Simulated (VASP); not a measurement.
# Co in VASP: notebook

One crystal, Co, is run at these levels: PBE; tasks: relaxation of cell and atoms, electrostatic potential.

All numbers are computed with VASP 6.6.1; they aren't measurements. Logs are shortened: lines on timing, memory, paths and dates and some standing lists are left out, and cuts for length are marked.

## 1. Starting point

It takes space group P6_3/mmc (No. 194, hexagonal). Conventional cell: a = 2.460 Å, b = 2.460 Å, c = 3.970 Å, α = 90.00°, β = 90.00°, γ = 120.00°. Around Co (site symmetry -6m2) lie 12 Co at 2.44 to 2.46 Å.

## 2. Relaxation of cell and atoms, PBE, collinear spin, ferromagnetic start

The input, INCAR:

```
PREC = Accurate ; ENCUT = 230
EDIFF = 1E-6 ; ISMEAR = 1
SIGMA = 0.1 ; LREAL = False
LASPH = True ; NELM = 120
ALGO = Normal ; ISIF = 3
LWAVE = False ; LCHARG = False
ISPIN = 2 ; MAGMOM = 1.8 1.8
LORBIT = 11 ; LMAXMIX = 4
GGA = PE ; IBRION = 2
NSW = 60 ; EDIFFG = -0.005
```

The input, KPOINTS:

```
Automatic mesh
0
Gamma
  20 20 10
```

The input, POSCAR:

```
Co
1.0
    2.4600000000      0.0000000000      0.0000000000
   -1.2300000000      2.1304224900      0.0000000000
    0.0000000000      0.0000000000      3.9700000000
Co
2
Direct
    0.3333333300      0.6666666700      0.2500000000
    0.6666666700      0.3333333300      0.7500000000
```

Potentials or basis: VASP PAW PBE potentials, recommended.

Command:

```bash
$ cat potpaw_PBE.64/Co/POTCAR > POTCAR
$ mpirun -np 1 vasp_std > vasp.out
```

OUTCAR:

```text
PREC = Accurate
   ENCUT = 230
   EDIFF = 1E-6
   ISMEAR = 1
   LREAL = False
   LASPH = True
   NELM = 120
   ISIF = 3
   ISPIN = 2
   LORBIT = 11
   GGA = PE
   IBRION = 2
   NSW = 60
   EDIFFG = -0.005

 ion  position               nearest neighbor table
   1  0.333  0.667  0.250-   2 2.44   2 2.44   2 2.44   2 2.44   2 2.44   2 2.44
   2  0.667  0.333  0.750-   1 2.44   1 2.44   1 2.44   1 2.44   1 2.44   1 2.44

  LATTYP: Found a hexagonal cell.
 ALAT       =     2.4600000000
 C/A-ratio  =     1.6138211382

  Lattice vectors:

 A1 = (   2.4600000000,   0.0000000000,   0.0000000000)
 A2 = (  -1.2300000000,   2.1304224900,   0.0000000000)
 A3 = (   0.0000000000,   0.0000000000,   3.9700000000)

Analysis of symmetry for initial positions (statically):
=====================================================================
 Subroutine PRICEL returns:
 Original cell was already a primitive cell.

 Routine SETGRP: Setting up the symmetry group for a
 hexagonal supercell.

 Subroutine GETGRP returns: Found 24 space group operations
 (whereof 12 operations were pure point group operations)
 out of a pool of 24 trial point group operations.

The static configuration has the point symmetry D_3d.
 The point group associated with its full space group is D_6h.

Analysis of symmetry for dynamics (positions and initial velocities):
=====================================================================
 Subroutine PRICEL returns:
 Original cell was already a primitive cell.

 Routine SETGRP: Setting up the symmetry group for a
 hexagonal supercell.

 Subroutine GETGRP returns: Found 24 space group operations
 (whereof 12 operations were pure point group operations)
 out of a pool of 24 trial point group operations.

The dynamic configuration has the point symmetry D_3d.
 The point group associated with its full space group is D_6h.

Analysis of structural, dynamic, and magnetic symmetry:
=====================================================================
 Subroutine PRICEL returns:
 Original cell was already a primitive cell.

 Routine SETGRP: Setting up the symmetry group for a
 hexagonal supercell.

 Subroutine GETGRP returns: Found 24 space group operations
 (whereof 12 operations were pure point group operations)
 out of a pool of 24 trial point group operations.

The overall configuration has the point symmetry D_3d.
 The point group associated with its full space group is D_6h.

 Subroutine INISYM returns: Found 24 space group operations
 (whereof 12 operations are pure point group operations),
 and found     1 'primitive' translations

----------------------------------------------------------------------------------------

                                     Primitive cell

  volume of cell :      20.8061

  direct lattice vectors                    reciprocal lattice vectors
     2.460000000  0.000000000  0.000000000     0.406504065  0.234695232  0.000000000
    -1.230000000  2.130422490  0.000000000     0.000000000  0.469390463  0.000000000
     0.000000000  0.000000000  3.970000000     0.000000000  0.000000000  0.251889169

  length of vectors
     2.460000000  2.459999997  3.970000000     0.469390463  0.469390463  0.251889169

  position of ions in fractional coordinates (direct lattice)
     0.333333330  0.666666670  0.250000000
     0.666666670  0.333333330  0.750000000

  ion indices of the primitive-cell ions
   primitive index   ion index
                 1           1
                 2           2

----------------------------------------------------------------------------------------

[... 59 lines left out ...]
 SYSTEM =  unknown system
   PREC   = accura    normal or accurate (medium, high low for compatibility)
   ISTART =      0    job   : 0-new  1-cont  2-samecut
   ICHARG =      2    charge: 1-file 2-atom 10-const
   ISPIN  =      2    spin polarized calculation?
   LNONCOLLINEAR =      F non collinear calculations
   LSORBIT =      F    spin-orbit coupling
   LASPH  =      T    aspherical Exc in radial PAW
   ENCUT  =  230.0 eV  16.90 Ry    4.11 a.u.   3.04  3.04  4.91*2*pi/ulx,y,z
   NELM   =    120;   NELMIN=  2; NELMDL= -5     # of ELM steps
   EDIFF  = 0.1E-05   stopping-criterion for ELM
   LREAL  =      F    real-space projection
   EDIFFG = -.5E-02   stopping-criterion for IOM
   NSW    =     60    number of steps for IOM
   IBRION =      2    ionic relax: 0-MD 1-quasi-New 2-CG
   NFREE  =      1    steps in history (QN), initial steepest desc. (CG)
   ISIF   =      3    stress and relaxation
   ISYM   =      2    0-nonsym 1-usesym 2-fastsym
   POTIM  = 0.5000    time-step for ionic-motion
   TEBEG  =    0.0;   TEEND  =   0.0 temperature during run
   PSTRESS=    0.0 pullay stress
   NELECT =      18.0000    total number of electrons
   NUPDOWN=      -1.0000    fix difference up-down
[... 1 line left out ...]
   EFERMI =   0.00;   METHOD = LEGACY
   ISMEAR =     1;   SIGMA  =   0.10  broadening in eV -4-tet -1-fermi 0-gaus
   EFERMI_NEDOS =   21; number of points for ismear=-14 and -15
   IALGO  =     38    algorithm
   IMIX   =      4    mixing-type and parameters
     AMIX     =   0.40;   BMIX     =  1.00
     AMIX_MAG =   1.60;   BMIX_MAG =  1.00
  volume/ion in A,a.u.               =      10.40        70.20
  Fermi-wavevector in a.u.,A,eV,Ry     =   1.559918  2.947818 33.107674  2.433345
  Thomas-Fermi vector in A             =   2.663206
   LORBIT       =     11    0 simple, 1 ext, 2 COOP (PROOUT), +10 PAW based schemes
   GGA     = PE    functional components
   LHFCALC =     F    Hartree Fock is set to
   AEXX    =    0.0000 exact exchange contribution
   IVDW    =     0    specifies the selected vdW correction
   LEPSILON=     F    determine dielectric tensor
   LRPA    =     F    only Hartree local field effects (RPA)
 conjugate gradient relaxation of ions
 spin polarized calculation
 Methfessel and Paxton  Order N= 1 SIGMA  =   0.10
  energy-cutoff  :      230.00
  volume of cell :       20.81
 maximum number of plane-waves:       174
 NGX is ok and might be reduce to    12
   NGX =  5   NGY =  5   NGZ =  9

--------------------------------------- Ionic step        1  -------------------------------------------

 number of electron      17.9999834 magnetization       3.1457819

 Free energy of the ion-electron system (eV)
  ---------------------------------------------------
  [two terms that belong to the potentials are left out]
  Ewald energy   TEWEN  =     -1543.11753385
  -Hartree energ DENC   =      -256.16864351
  -exchange      EXHF   =         0.00000000
  -V(xc)+E(xc)   XCENC  =        33.02571593
  PAW double counting   =      1847.83049113    -1952.18270356
  entropy T*S    EENTRO =        -0.00020572
[... 1 line left out ...]
  Solvation  Ediel_sol  =         0.00000000
  ext. energy  EPLUGINS =         0.00000000
  ---------------------------------------------------
  free energy    TOTEN  =       -13.83240536 eV

  energy without entropy =      -13.83219964  energy(sigma->0) =      -13.83233679

------------------------ aborting loop because EDIFF is reached ----------------------------------------

  FORCE on cell =-STRESS in cart. coord.  units (eV):
  Direction    XX          YY          ZZ          XY          YZ          ZX
  --------------------------------------------------------------------------------------
  [the row that belongs to the potentials is left out]
  Ewald    -517.22721  -517.22721  -508.66419     0.00000     0.00000     0.00000
  Hartree    84.13153    84.13153    87.91954     0.00000    -0.00000    -0.00000
  E(xc)     -92.88975   -92.88968   -92.89271     0.00006     0.00000     0.00000
  Local     -10.44967   -10.45012   -22.32280    -0.00039     0.00000     0.00000
  n-local   -14.75700   -14.89002   -14.68407    -6.40670     1.84897     1.77641
  augment   309.99923   309.99955   309.71602     0.00027     0.00000    -0.00000
  Kinetic   157.80594   154.99281   156.06341     3.84480     0.17000     0.76197
  Fock        0.00000     0.00000     0.00000     0.00000     0.00000     0.00000
  -------------------------------------------------------------------------------------
  Total       -3.4269505     -3.4269505     -3.4317259     -0.0000000     -0.0000000      0.0000000
[... 115 lines left out ...]
--------------------------------------- Ionic step        4  -------------------------------------------

 number of electron      17.9999964 magnetization       3.0776017

 Free energy of the ion-electron system (eV)
  ---------------------------------------------------
  [two terms that belong to the potentials are left out]
  Ewald energy   TEWEN  =     -1571.54849328
  -Hartree energ DENC   =      -244.82492999
  -exchange      EXHF   =         0.00000000
  -V(xc)+E(xc)   XCENC  =        33.35398471
  PAW double counting   =      1919.37257925    -2024.96493901
  entropy T*S    EENTRO =        -0.00044621
[... 1 line left out ...]
  Solvation  Ediel_sol  =         0.00000000
  ext. energy  EPLUGINS =         0.00000000
  ---------------------------------------------------
  free energy    TOTEN  =       -13.92519365 eV

  energy without entropy =      -13.92474744  energy(sigma->0) =      -13.92504492

 E-fermi :  11.6132     XC(G=0): -13.9768

 val. band max:       11.6116859172   @ k =   0.2000   0.0000   0.2000
 cond. band min:      11.6141407126   @ k =   0.3500   0.3000   0.4000
[... 1 line left out ...]
 Fermi energy:        11.6131844797

 spin component 1

[... 432 lines left out ...]
 [... further k-points ...]

 spin component 2

[... 432 lines left out ...]
 [... further k-points ...]

------------------------ aborting loop because EDIFF is reached ----------------------------------------

  FORCE on cell =-STRESS in cart. coord.  units (eV):
  Direction    XX          YY          ZZ          XY          YZ          ZX
  --------------------------------------------------------------------------------------
  [the row that belongs to the potentials is left out]
  Ewald    -526.76221  -526.76221  -518.02517     0.00000     0.00000    -0.00000
  Hartree    80.34926    80.34926    84.12800     0.00000    -0.00000    -0.00000
  E(xc)     -93.30214   -93.30209   -93.30779     0.00005     0.00000     0.00000
  Local      -2.11621    -2.11667   -14.16843    -0.00040     0.00000     0.00000
  n-local   -10.50273   -10.71856   -10.45365    -6.94981     1.89754     1.83356
  augment   309.52223   309.52257   309.25263     0.00029    -0.00000    -0.00000
  Kinetic   158.35570   155.45505   156.56406     3.87081     0.15929     0.72005
  Fock        0.00000     0.00000     0.00000     0.00000     0.00000     0.00000
  -------------------------------------------------------------------------------------
[... 20 lines left out ...]
  FREE ENERGIE OF THE ION-ELECTRON SYSTEM (eV)
  ---------------------------------------------------
  free  energy   TOTEN  =       -13.9251936510 eV

  energy  without entropy=      -13.9247474444  energy(sigma->0) =      -13.92504492

 reached required accuracy - stopping structural energy minimisation

 total charge

# of ion       s       p       d       tot
------------------------------------------
    1        0.528   0.607   7.385   8.521
    2        0.528   0.607   7.385   8.521
--------------------------------------------------
tot          1.057   1.214  14.770  17.041

 magnetization (x)

# of ion       s       p       d       tot
------------------------------------------
    1       -0.016  -0.055   1.616   1.546
    2       -0.016  -0.055   1.616   1.546
--------------------------------------------------
tot         -0.031  -0.110   3.233   3.091
```

It took 91 s on 1 thread of Intel Xeon Platinum 8375C at 2.90GHz (Ice Lake), shared host; peak memory 0.16 GiB.

What came out:

```yaml
Free_energy: -13.9252 eV
Relaxed_volume: 9.85 Å³/atom
Relaxed_cell: a = 2.416 Å, b = 2.416 Å, c = 3.898 Å, α = 90.00°, β = 90.00°, γ = 120.00°
Space_group_after_relaxing: P6_3/mmc (No. 194)
Energy_gained_by_relaxing: 46.4 meV/atom
Ionic_steps: 4
Pressure_after_relaxing: 0.0 GPa
Net_moment: 3.08 μB per cell
Site_moments: Co +1.55 μB
Valence_electrons_inside_the_program's_atomic_spheres: Co 8.52
```

The path:
| step | energy change (eV) | largest force (eV/Å) | pressure (GPa) | volume (Å³) |
| --- | --- | --- | --- | --- |
| 1 | 0.0000 | 0.0000 | -26.40 | 20.81 |
| 2 | 1.1401 | 0.0000 | 117.59 | 16.06 |
| 3 | -0.0921 | 0.0000 | -2.39 | 19.79 |
| 4 | -0.0928 | 0.0000 | 0.04 | 19.70 |

Final structure:
```xyz
2
Lattice="2.4155 0.0000 0.0000 -1.2078 2.0919 0.0000 0.0000 0.0000 3.8981" Properties=species:S:1:pos:R:3 pbc="T T T"
Co    0.0000    1.3946    0.9745
Co    1.2078    0.6973    2.9236
```

PBE usually gives volumes a little too large and moduli too small.

## 3. Electrostatic potential, PBE, collinear spin, ferromagnetic start

The input, INCAR:

```
SYSTEM = Co
PREC = Accurate
ENCUT = 230
EDIFF = 1E-6
ISMEAR = 1
SIGMA = 0.1
LREAL = .False.
LASPH = .True.
NELM = 150
ALGO = Normal
ISIF = 2
LWAVE = .False.
LCHARG = .True.
ISPIN = 2
MAGMOM = 1.8 1.8
LORBIT = 11
LMAXMIX = 4
GGA = PE
LVHAR = .True.
```

The input, KPOINTS:

```
regular mesh
0
Gamma
  20 20 10
  0 0 0
```

The input, POSCAR:

```
Co                                      
1.0
    2.4155164547     -0.0000000000      0.0000000000
   -1.2077582274      2.0918986099      0.0000000000
    0.0000000000     -0.0000000000      3.8981114774
  Co            
     2
Direct
     0.3333333300000021    0.6666666699999979    0.2500000000000000
     0.6666666699999979    0.3333333300000021    0.7500000000000000
```

Potentials or basis: VASP PAW PBE potentials, recommended.

Command:

```bash
$ cat potpaw_PBE.64/Co/POTCAR > POTCAR
$ mpirun -np 1 vasp_std > vasp.out
```

Wall time 31 s (1 thread of Intel Xeon Platinum 8375C at 2.90GHz (Ice Lake), shared host); peak memory 0.14 GiB.

Results (log left out):

| Quantity | Value |
| --- | --- |
| Free energy | -13.7378 eV |
| Pressure | -11.7 GPa |
| Net moment | 3.08 μB per cell |
| Site moments | Co +1.55 μB |
| Valence electrons inside the program's atomic spheres | Co 8.54 |

Refining the calculation:

There is a fault in the input of the VASP runs behind these results. With these potentials the plane-wave cutoff is too low for an accurate stress. An incomplete basis shows most in the stress, where it acts as a false pressure (Pulay stress), and so also in a relaxed cell. The usual choice for stresses is about 1.3 times the largest ENMAX.

Each run in the table below was done again with the change shown and all else as before.

| run | change | quantity | first run | second run |
| --- | --- | --- | --- | --- |
| Co, PBE, 20×20×10 mesh | ENCUT 230 → 360 | pressure (GPa) | -11.67 | 24.52 |
| Co, PBE, 20×20×10 mesh, relaxed cell | ENCUT 230 → 360 | relaxed volume per atom (Å³) | 9.85 | 10.79 |

As far as this setting goes, the second runs' values are the better ones. The other settings and the input cells are as before, and weren't tested. What the text above works out from the first values needs another look.

All runs used VASP 6.6.1, the later ones in a build with local bug fixes that don't change this comparison. The second runs took 31 s to 126 s each on one core of an Intel Xeon, on a shared host.
